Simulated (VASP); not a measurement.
Write the native input for VASP 6.6.1 that does the following.

* Task: relaxation of cell and atoms
* Functional: PBE
* Potentials or basis: VASP PAW PBE potentials, release 64 (Ta_pv, Al, B)
* Cutoff: 600 eV
* k mesh: 6 × 6 × 1
* Occupations: gaussian, width 0.2 eV
* Spin: no spin polarisation
* Dipole correction: no
* Further INCAR settings: ALGO = Normal; EDIFF = 1e-07; IBRION = 2; EDIFFG = -0.08; NSW = 36; ISIF = 3

The structure of TaAl5B lies in POSCAR:

```
TaAl5B
1.0
    3.1000000000      0.0000000000      0.0000000000
   -1.5500000000      2.6846787500      0.0000000000
    0.0000000000      0.0000000000     25.0000000000
Ta Al B
2 10 2
Direct
    0.0000000000      0.0000000000      0.4340000000
    0.0000000000      0.0000000000      0.5660000000
    0.6666666700      0.3333333300      0.2760000000
    0.0000000000      0.0000000000      0.1970000000
    0.3333333300      0.6666666700      0.1180000000
    0.6666666700      0.3333333300      0.0390000000
    0.3333333300      0.6666666700      0.9610000000
    0.6666666700      0.3333333300      0.6450000000
    0.3333333300      0.6666666700      0.3550000000
    0.0000000000      0.0000000000      0.8030000000
    0.6666666700      0.3333333300      0.8820000000
    0.3333333300      0.6666666700      0.7240000000
    0.3333333300      0.6666666700      0.5000000000
    0.6666666700      0.3333333300      0.5000000000
```

One way to write it, as run:

INCAR

```
SYSTEM = TaAl5B
ALGO = Normal
EDIFF = 1E-7
EDIFFG = -0.08
ENCUT = 600
GGA = PE
IBRION = 2
ISIF = 3
ISMEAR = 0
LASPH = .True.
LCHARG = .False.
LREAL = .False.
LWAVE = .False.
NELM = 60
NSW = 36
PREC = Accurate
SIGMA = 0.2
```

KPOINTS

```
k-points
0
Gamma
  6 6 1
  0 0 0
```

Potentials or basis: VASP PAW PBE potentials, release 64 (Ta_pv, Al, B).

The run is started by

```sh
$ cat potpaw_PBE.64/Ta_pv/POTCAR potpaw_PBE.64/Al/POTCAR potpaw_PBE.64/B/POTCAR > POTCAR
$ mpirun -np 1 vasp_std > vasp.out
```

Results of the run:

```
Relaxed volume                        : 15.56 Å³/atom
Relaxed cell                          : a = 2.962 Å, b = 2.962 Å, c = 28.676 Å, α = 90.00°, β = 90.00°, γ = 120.00°
Space group after relaxing (to 0.1 Å) : P-3m1 (No. 164)
Energy gained by relaxing             : 140.3 meV/atom
Ionic steps                           : 23
Pressure after relaxing               : -0.1 GPa
Largest force after relaxing          : 0.036 eV/Å
```

Caveat: the k points lie up to 0.41 Å⁻¹ apart in the final cell; the highest band isn't always empty, so the run may have too few bands; the relaxation stopped at a loose force limit of 0.08 eV/Å, so its end isn't a converged minimum.

Run time: 31 min on 1 thread of Intel(R) Xeon(R) Platinum 8488C (Sapphire Rapids), with other jobs on the host, peak memory 0.46 GiB.

A closer look at the VASP input:

There is a warning in the output of the VASP run above:

```
Your highest band is occupied at some k-points! Unless you are
performing a calculation for an insulator or semiconductor, without
unoccupied bands, you have included TOO FEW BANDS!! Please increase
the parameter NBANDS in file INCAR to ensure that the highest band
is unoccupied at all k-points. It is always recommended to include
a few unoccupied bands to accelerate the convergence of
molecular-dynamics runs (even for insulators or semiconductors),
since the presence of unoccupied bands improves wavefunction
prediction and helps to suppress 'band-crossings'.
```

With 37 bands the highest one wasn't always empty. A run without an empty band can't tell whether further states should be occupied, and if they should, its results are off.

The run was repeated with this line in the INCAR, all else as before:

```
NBANDS = 52
```

The warning no longer appears.

|  | first run | second run |
| --- | --- | --- |
| relaxed volume per atom (Å³) | 15.56 | 15.53 |
| relaxed length of the first cell vector (Å) | 2.962 | 2.961 |
| relaxed length of the third cell vector (Å) | 28.676 | 28.626 |

Here the values hardly move, which could only be known by checking.

Both runs used VASP 6.6.1, the later one in a build with local bug fixes. The second took 31 min on one core of an Intel Xeon Platinum 8259CL, on a shared host.
